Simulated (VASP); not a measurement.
# P (P3_121) in VASP: a series of runs

The runs below take P through single point, relaxation of cell and atoms, with PBE.

Program: VASP 6.6.1. These are calculated values, not measurements. Logs are shortened: lines on timing, memory, paths and dates and some standing lists are left out, and cuts for length are marked.

## (1) The cell of the first run

It takes space group P3_121 (No. 152, trigonal). The conventional cell has a = 2.986 Å, b = 2.986 Å, c = 14.786 Å, α = 90.00°, β = 90.00°, γ = 120.00°. Within 3.9 Å of P (site symmetry 1) lie 12 P at 2.95 to 3.05 Å.

## (2) Single point, PBE

INCAR reads:

```
PREC     = Accurate       # precision mode
ENCUT    = 520            # plane-wave cutoff, eV
EDIFF    = 1E-6           # SCF threshold, eV
ISMEAR   = 0              # smearing method
SIGMA    = 0.1            # smearing width, eV
LREAL    = False          # projectors in reciprocal space
LASPH    = True           # aspherical terms in the spheres
NELM     = 60             # most SCF steps
ALGO     = Normal         # electronic algorithm
ISIF     = 2              # what is computed and relaxed
LWAVE    = False          # write WAVECAR
LCHARG   = True           # write CHGCAR
GGA      = PE             # functional
LELF     = True           # ELF
LVHAR    = True         
NBANDS   = 24             # bands
```

KPOINTS reads:

```
Automatic mesh
0
Gamma
  6 6 2
```

POSCAR reads:

```
P
1.0
    2.9859515000      0.0000000000      0.0000000000
   -1.4929757500      2.5859098600      0.0000000000
    0.0000000000      0.0000000000     14.7861985100
P
6
Direct
    0.9921810300      0.6802400100      0.9164750000
    0.3197599900      0.3119410300      0.2498083300
    0.6880589700      0.0078189700      0.5831416600
    0.0078189700      0.6880589700      0.4168583400
    0.6802400100      0.9921810300      0.0835250000
    0.3119410300      0.3197599900      0.7501916700
```

Potentials or basis: VASP PAW PBE potentials, release 64 (P).

Launch:

```
$ cat potpaw_PBE.64/P/POTCAR > POTCAR
$ mpirun -np 1 vasp_std > vasp.out
```

OUTCAR:

```text
PREC = Accurate
   ENCUT = 520
   EDIFF = 1E-6
   ISMEAR = 0
   LREAL = False
   LASPH = True
   NELM = 60
   ISIF = 2
   GGA = PE

 ion  position               nearest neighbor table
   1  0.992  0.680  0.916-   5 2.95
   2  0.320  0.312  0.250-   4 2.95
   3  0.688  0.008  0.583-   6 2.95
   4  0.008  0.688  0.417-   2 2.95
   5  0.680  0.992  0.084-   1 2.95
   6  0.312  0.320  0.750-   3 2.95

  LATTYP: Found a hexagonal cell.
 ALAT       =     2.9859515000
 C/A-ratio  =     4.9519218614

  Lattice vectors:

 A1 = (   2.9859515000,   0.0000000000,   0.0000000000)
 A2 = (  -1.4929757500,   2.5859098600,   0.0000000000)
 A3 = (   0.0000000000,   0.0000000000,  14.7861985100)

Analysis of symmetry for initial positions (statically):
=====================================================================
 Subroutine PRICEL returns:
 Original cell was already a primitive cell.

 Routine SETGRP: Setting up the symmetry group for a
 hexagonal supercell.

 Subroutine GETGRP returns: Found  6 space group operations
 (whereof  2 operations were pure point group operations)
 out of a pool of 24 trial point group operations.

The static configuration has the point symmetry C_2 .
 The point group associated with its full space group is D_3 .

Analysis of symmetry for dynamics (positions and initial velocities):
=====================================================================
 Subroutine PRICEL returns:
 Original cell was already a primitive cell.

 Routine SETGRP: Setting up the symmetry group for a
 hexagonal supercell.

 Subroutine GETGRP returns: Found  6 space group operations
 (whereof  2 operations were pure point group operations)
 out of a pool of 24 trial point group operations.

The dynamic configuration has the point symmetry C_2 .
 The point group associated with its full space group is D_3 .

 Subroutine INISYM returns: Found  6 space group operations
 (whereof  2 operations are pure point group operations),
 and found     1 'primitive' translations

----------------------------------------------------------------------------------------

                                     Primitive cell
[... 85 lines left out ...]
   LASPH  =      T    aspherical Exc in radial PAW
   ENCUT  =  520.0 eV  38.22 Ry    6.18 a.u.   5.55  5.55 27.49*2*pi/ulx,y,z
   NELM   =     60;   NELMIN=  2; NELMDL= -5     # of ELM steps
   EDIFF  = 0.1E-05   stopping-criterion for ELM
   LREAL  =      F    real-space projection
   EDIFFG = 0.1E-04   stopping-criterion for IOM
   NSW    =      0    number of steps for IOM
   IBRION =     -1    ionic relax: 0-MD 1-quasi-New 2-CG
   NFREE  =      0    steps in history (QN), initial steepest desc. (CG)
   ISIF   =      2    stress and relaxation
   ISYM   =      2    0-nonsym 1-usesym 2-fastsym
   POTIM  = 0.5000    time-step for ionic-motion
   TEBEG  =    0.0;   TEEND  =   0.0 temperature during run
   PSTRESS=    0.0 pullay stress
   NELECT =      30.0000    total number of electrons
   NUPDOWN=      -1.0000    fix difference up-down
   EMIN   =  10.00;   EMAX   =-10.00  energy-range for DOS
   EFERMI =   0.00;   METHOD = LEGACY
   ISMEAR =     0;   SIGMA  =   0.10  broadening in eV -4-tet -1-fermi 0-gaus
   EFERMI_NEDOS =   21; number of points for ismear=-14 and -15
   IALGO  =     38    algorithm
   IMIX   =      4    mixing-type and parameters
     AMIX     =   0.40;   BMIX     =  1.00
     AMIX_MAG =   1.60;   BMIX_MAG =  1.00
  volume/ion in A,a.u.               =      19.03       128.41
  Fermi-wavevector in a.u.,A,eV,Ry     =   1.048571  1.981511 14.959611  1.099500
  Thomas-Fermi vector in A             =   2.183498
   LORBIT       =      0    0 simple, 1 ext, 2 COOP (PROOUT), +10 PAW based schemes
   GGA     = PE    functional components
   LHFCALC =     F    Hartree Fock is set to
   AEXX    =    0.0000 exact exchange contribution
   IVDW    =     0    specifies the selected vdW correction
   LEPSILON=     F    determine dielectric tensor
   LRPA    =     F    only Hartree local field effects (RPA)
 non-spin polarized calculation
 Gauss-broadening in eV      SIGMA  =   0.10
  energy-cutoff  :      520.00
  volume of cell :      114.17
 maximum number of plane-waves:      3127
 NGX is ok and might be reduce to    24
   NGX = 11   NGY = 11   NGZ = 55

 number of electron      29.9999999 magnetization

 Free energy of the ion-electron system (eV)
  ---------------------------------------------------
  ext. energy  EPLUGINS =         0.00000000
  ---------------------------------------------------
  free energy    TOTEN  =       -25.90584420 eV

  energy without entropy =      -25.89497081  energy(sigma->0) =      -25.90040750

 E-fermi :   6.5348     XC(G=0): -10.3220

 val. band max:        6.2617244587   @ k =   0.3333   0.3333   0.0000
 cond. band min:       6.6147125831   @ k =   0.1667   0.1667   0.5000
 fundamental gap:      0.3529881243
 Fermi energy:         6.5348378162

 k-point     1 :       0.0000    0.0000    0.0000
  band No.  band energies     occupation
      1      -7.5421      2.00000
      2      -6.9406      2.00000
      3      -6.9406      2.00000
      4      -5.2288      2.00000
      5      -5.2288      2.00000
      6      -3.5319      2.00000
[... 367 lines left out ...]
     23       7.4408      0.00000
     24       7.4581      0.00000

------------------------ aborting loop because EDIFF is reached ----------------------------------------

  FORCE on cell =-STRESS in cart. coord.  units (eV):
  Direction    XX          YY          ZZ          XY          YZ          ZX
  --------------------------------------------------------------------------------------
  -------------------------------------------------------------------------------------
  Total      -11.2947297    -11.2947297     -9.9411015      0.0000000      0.0000000     -0.0000000
  in kB     -158.5016399   -158.5016407   -139.5058523      0.0000000      0.0000000     -0.0000000
  external PRESSURE =    -152.1697110 kB  Pullay stress =       0.0000000 kB

 VOLUME and BASIS-vectors are now :
 -----------------------------------------------------------------------------
  energy-cutoff  :      520.00
  volume of cell :      114.17
      direct lattice vectors                 reciprocal lattice vectors
     2.985951500  0.000000000  0.000000000     0.334901622  0.193355541  0.000000000
    -1.492975750  2.585909860  0.000000000     0.000000000  0.386711082  0.000000000
     0.000000000  0.000000000 14.786198510     0.000000000  0.000000000  0.067630635

 POSITION                                       TOTAL-FORCE (eV/Angst)
 -----------------------------------------------------------------------------------
      1.94702      1.75904     13.55118        -0.078902      0.111231     -0.025274
      0.48907      0.80665      3.69372        -0.056878     -0.123947     -0.025274
      2.04284      0.02022      8.62245         0.135780      0.012716     -0.025274
     -1.00391      1.77926      6.16375        -0.056878      0.123947      0.025274
      0.54986      2.56569      1.23502         0.135780     -0.012716      0.025274
      0.45405      0.82687     11.09248        -0.078902     -0.111231      0.025274
 -----------------------------------------------------------------------------------
    total drift:                               -0.000005      0.000006     -0.000004

  FREE ENERGIE OF THE ION-ELECTRON SYSTEM (eV)
  ---------------------------------------------------
  free  energy   TOTEN  =       -25.9058441975 eV

  energy  without entropy=      -25.8949708116  energy(sigma->0) =      -25.90040750
```

stdout:

```text
POSCAR found type information on POSCAR P
 POSCAR found :  1 types and       6 ions
 scaLAPACK will be used
 LDA part: xc-table for (Slater+PW92), standard interpolation
 POSCAR, INCAR and KPOINTS ok, starting setup
 FFT: planning ... GRIDC
 FFT: planning ... GRID_SOFT
 FFT: planning ... GRID
 WAVECAR not read
 entering main loop
```

Wall time 49 s (1 thread of Intel Xeon 8259CL, shared host); peak memory 0.24 GiB.

What came out:

```
Free energy            : -25.9058 eV
Pressure               : -15.2 GPa
Largest force          : 0.139 eV/Å
Band gap on the k mesh : zero (bands 15 and 16 overlap by 6.13 eV)
```

Forces on the atoms (eV/Å):
```
P   -0.079  0.111 -0.025
P   -0.057 -0.124 -0.025
P    0.136  0.013 -0.025
P   -0.057  0.124  0.025
P    0.136 -0.013  0.025
P   -0.079 -0.111  0.025
```

Levels at points of the mesh, in eV from the Fermi level:
```csv
k point,band 11,band 12,band 13,band 14,band 15,band 16,band 17,band 18
"(0.00, 0.00, 0.00)",1.18,3.18,3.18,3.30,3.42,3.42,3.53,3.92
"(0.50, 0.00, 0.00)",-4.14,-3.98,-1.77,-1.43,0.13,0.32,0.46,0.69
"(0.00, 0.00, 0.50)",3.22,3.22,3.22,3.27,3.32,3.32,3.67,3.67
"(0.50, 0.00, 0.50)",-4.41,-4.40,-1.08,-1.06,-0.61,-0.52,0.45,0.46
```

Caveat: the k points lie up to 0.40 Å⁻¹ apart, too coarse for converged energies and pressures of a metal.

## (3) Relaxation of cell and atoms, PBE

INCAR reads:

```
SYSTEM = P
PREC = Accurate
ENCUT = 600
EDIFF = 1E-6
ISMEAR = 0
SIGMA = 0.1
LREAL = .FALSE.
LASPH = .TRUE.
NELM = 80
ALGO = Normal
ISIF = 3
LWAVE = .FALSE.
LCHARG = .FALSE.
GGA = PE
IBRION = 2
NSW = 90
EDIFFG = -0.04
```

KPOINTS reads:

```
Automatic mesh
0
G
  6 6 2
  0 0 0
```

POSCAR is that of step 2.

Potentials or basis: VASP PAW PBE potentials, release 64 (P).

Launch:

```
$ cat potpaw_PBE.64/P/POTCAR > POTCAR
$ mpirun -np 1 vasp_std > vasp.out
```

OUTCAR:

```text
SYSTEM = P
   PREC = Accurate
   ENCUT = 600
   EDIFF = 1E-6
   ISMEAR = 0
   LREAL = .FALSE.
   LASPH = .TRUE.
   NELM = 80
   ISIF = 3
   GGA = PE
   IBRION = 2
   NSW = 90
   EDIFFG = -0.04

 ion  position               nearest neighbor table
   1  0.992  0.680  0.916-   5 2.95
   2  0.320  0.312  0.250-   4 2.95
   3  0.688  0.008  0.583-   6 2.95
   4  0.008  0.688  0.417-   2 2.95
   5  0.680  0.992  0.084-   1 2.95
   6  0.312  0.320  0.750-   3 2.95

  LATTYP: Found a hexagonal cell.
 ALAT       =     2.9859515000
 C/A-ratio  =     4.9519218614

  Lattice vectors:

 A1 = (   2.9859515000,   0.0000000000,   0.0000000000)
 A2 = (  -1.4929757500,   2.5859098600,   0.0000000000)
 A3 = (   0.0000000000,   0.0000000000,  14.7861985100)

Analysis of symmetry for initial positions (statically):
=====================================================================
 Subroutine PRICEL returns:
 Original cell was already a primitive cell.

 Routine SETGRP: Setting up the symmetry group for a
 hexagonal supercell.

 Subroutine GETGRP returns: Found  6 space group operations
 (whereof  2 operations were pure point group operations)
 out of a pool of 24 trial point group operations.

The static configuration has the point symmetry C_2 .
 The point group associated with its full space group is D_3 .

Analysis of symmetry for dynamics (positions and initial velocities):
=====================================================================
 Subroutine PRICEL returns:
[... 270 lines left out ...]
  ---------------------------------------------------
  free  energy   TOTEN  =       -27.5108587092 eV

  energy  without entropy=      -27.5012123901  energy(sigma->0) =      -27.50603555

 E-fermi :   9.9364     XC(G=0): -11.3285

 val. band max:        9.8746529556   @ k =   0.1667   0.1667   0.0000
 cond. band min:       9.9842403178   @ k =   0.1667   0.1667   0.5000
 fundamental gap:      0.1095873622
 Fermi energy:         9.9363989209

 k-point     1 :       0.0000    0.0000    0.0000
  band No.  band energies     occupation
      1      -6.8472      2.00000
      2      -6.2963      2.00000
      3      -6.2963      2.00000
      4      -4.2815      2.00000
      5      -4.2815      2.00000
      6      -2.5769      2.00000
[... 285 lines left out ...]
      6       3.6692      2.00000
[... 11 lines left out ...]
     18       6.4646      2.00000
     19       7.6123      2.00000

[... ionic steps 4 to 54 ...]

--------------------------------------- Ionic step       55  -------------------------------------------

 number of electron      30.0000002 magnetization

------------------------ aborting loop because EDIFF is reached ----------------------------------------
[... 75 lines left out ...]
--------------------------------------- Ionic step       57  -------------------------------------------

 number of electron      30.0000002 magnetization

 Free energy of the ion-electron system (eV)
  ---------------------------------------------------
  ext. energy  EPLUGINS =         0.00000000
  ---------------------------------------------------
  free energy    TOTEN  =       -29.54662637 eV

  energy without entropy =      -29.53550017  energy(sigma->0) =      -29.54106327

 E-fermi :  10.4072     XC(G=0): -11.4658

 val. band max:       10.3321959336   @ k =   0.1667   0.1667   0.0000
 cond. band min:      10.4638160173   @ k =   0.1667   0.1667   0.5000
 fundamental gap:      0.1316200837
 Fermi energy:        10.4072243318

 k-point     1 :       0.0000    0.0000    0.0000
  band No.  band energies     occupation
      1      -6.6494      2.00000
      2      -6.0233      2.00000
      3      -6.0233      2.00000
      4      -4.2270      2.00000
      5      -4.2270      2.00000
      6      -2.3866      2.00000
[... 330 lines left out ...]
  FREE ENERGIE OF THE ION-ELECTRON SYSTEM (eV)
  ---------------------------------------------------
  free  energy   TOTEN  =       -29.5466263727 eV

  energy  without entropy=      -29.5355001657  energy(sigma->0) =      -29.54106327

 reached required accuracy - stopping structural energy minimisation
```

Wall time 31 min (1 thread of Intel Xeon 8259CL, shared host); peak memory 0.26 GiB.

What came out:

```yaml
Free_energy: -29.5466 eV
Relaxed_volume: 14.26 Å³/atom
Relaxed_cell: a = 2.595 Å, b = 2.595 Å, c = 14.677 Å, α = 90.00°, β = 90.00°, γ = 120.00°
Space_group_after_relaxing_to_0.1_Å: P6/mmm (No. 191)
Energy_gained_by_relaxing: 606.7 meV/atom
Ionic_steps: 57
Pressure_after_relaxing: 0.1 GPa
Largest_force_after_relaxing: 0.038 eV/Å
```

Forces on the atoms (eV/Å):
```
P    0.009  0.012 -0.035
P   -0.015  0.002 -0.035
P    0.005 -0.014 -0.035
P   -0.015 -0.002  0.035
P    0.005  0.014  0.035
P    0.009 -0.012  0.035
```

Step by step:
| step | energy change (eV) | largest force (eV/Å) | pressure (GPa) | volume (Å³) |
| --- | --- | --- | --- | --- |
| 1 | 0.0000 | 0.1389 | -15.20 | 114.17 |
| 3 | -1.6042 | 0.1724 | 0.02 | 87.07 |
| 5 | -1.6351 | 0.2256 | 0.21 | 86.84 |
| 7 | -1.6369 | 0.2946 | 1.24 | 86.46 |
| 9 | -1.6494 | 0.3176 | 1.21 | 86.48 |
| 11 | -1.7203 | 0.3946 | 1.12 | 86.56 |
| 13 | -1.9786 | 0.6894 | 5.20 | 86.81 |
| 15 | -1.9970 | 0.4672 | 3.90 | 86.77 |
| 17 | -2.2007 | 0.6134 | 0.52 | 91.26 |
| 19 | -2.4394 | 0.5590 | -4.31 | 99.00 |
| 21 | -2.6239 | 0.4587 | -11.64 | 103.88 |
| 23 | -2.9973 | 0.3159 | -9.26 | 101.55 |
| 25 | -3.3212 | 0.2225 | -0.48 | 88.79 |
| 27 | -3.4580 | 0.1442 | -3.62 | 91.58 |
| 29 | -3.5390 | 0.1676 | -2.83 | 90.60 |
| 31 | -3.5539 | 0.1798 | 0.10 | 87.69 |
| 33 | -3.5595 | 0.1528 | -0.71 | 88.30 |
| 35 | -3.5663 | 0.1428 | -0.52 | 88.03 |
| 37 | -3.5770 | 0.2406 | 1.43 | 86.34 |
| 39 | -3.5881 | 0.0972 | 1.74 | 85.57 |
| 41 | -3.6035 | 0.1114 | 0.98 | 86.22 |
| 43 | -3.6170 | 0.0481 | -0.89 | 87.41 |
| 45 | -3.6250 | 0.1001 | -0.58 | 86.49 |
| 47 | -3.6300 | 0.0843 | 0.45 | 85.37 |
| 49 | -3.6341 | 0.0504 | 0.29 | 85.45 |
| 51 | -3.6356 | 0.0417 | -0.33 | 85.98 |
| 53 | -3.6376 | 0.0478 | 0.13 | 85.58 |
| 55 | -3.6392 | 0.0460 | 0.25 | 85.46 |
| 57 | -3.6399 | 0.0381 | 0.14 | 85.56 |

Final structure:
```cif
data_structure
_symmetry_space_group_name_H-M 'P 1'
_symmetry_Int_Tables_number 1
_cell_length_a 2.5946
_cell_length_b 2.5946
_cell_length_c 14.6768
_cell_angle_alpha 90.000
_cell_angle_beta 90.000
_cell_angle_gamma 120.000
_cell_volume 85.56
loop_
_atom_site_label
_atom_site_type_symbol
_atom_site_fract_x
_atom_site_fract_y
_atom_site_fract_z
_atom_site_occupancy
P1 P 0.99271 0.99531 0.91697 1
P2 P 0.00469 0.99740 0.25031 1
P3 P 0.00260 0.00729 0.58364 1
P4 P 0.00729 0.00260 0.41636 1
P5 P 0.99531 0.99271 0.08303 1
P6 P 0.99740 0.00469 0.74969 1
```

Caveat: the k points lie up to 0.47 Å⁻¹ apart in the final cell; the volume moved by over 15 % at a fixed basis, so the end points are rough; the highest band isn't always empty, so the run may have too few bands.

The «fundamental gap» in VASP's log is the distance between the sampled levels on either side of the Fermi energy, which even a metal has on a finite mesh.

A second look at the settings:

The output of one of the VASP runs behind these results (P, PBE, 6×6×2 mesh) holds a warning:

```
Your highest band is occupied at some k-points! Unless you are
performing a calculation for an insulator or semiconductor, without
unoccupied bands, you have included TOO FEW BANDS!! Please increase
the parameter NBANDS in file INCAR to ensure that the highest band
is unoccupied at all k-points. It is always recommended to include
a few unoccupied bands to accelerate the convergence of
molecular-dynamics runs (even for insulators or semiconductors),
since the presence of unoccupied bands improves wavefunction
prediction and helps to suppress 'band-crossings'.
```

With 19 bands the highest one wasn't always empty. A run without an empty band can't tell whether further states should be occupied, and if they should, its results are off.

So the calculation was run again with this line in the INCAR, and nothing else changed:

```
NBANDS = 27
```

The warning no longer appears.

|  | first run | second run |
| --- | --- | --- |
| energy per atom, σ → 0 (eV) | -4.9235 | -4.9492 |
| relaxed volume per atom (Å³) | 14.26 | 14.48 |
| relaxed length of the first cell vector (Å) | 2.595 | 2.603 |
| relaxed length of the third cell vector (Å) | 14.677 | 14.811 |

With the change the energy per atom falls by 0.0257 eV and the relaxed volume per atom grows by 0.22 Å³ (1.5 %). A relaxation stops anywhere within its force threshold, so in a soft cell part of that change may come from there. As far as this setting goes, the second run's values are the better ones. But the second run ends far from its input cell, whose plane waves it kept, so it should be relaxed again from there. The other settings and the input cell are as before, and weren't tested.

Both runs used VASP 6.6.1, the later one in a build with local bug fixes that don't change this comparison. The second took 18 min on one core of an Intel Xeon 6975P-C, on a shared host.
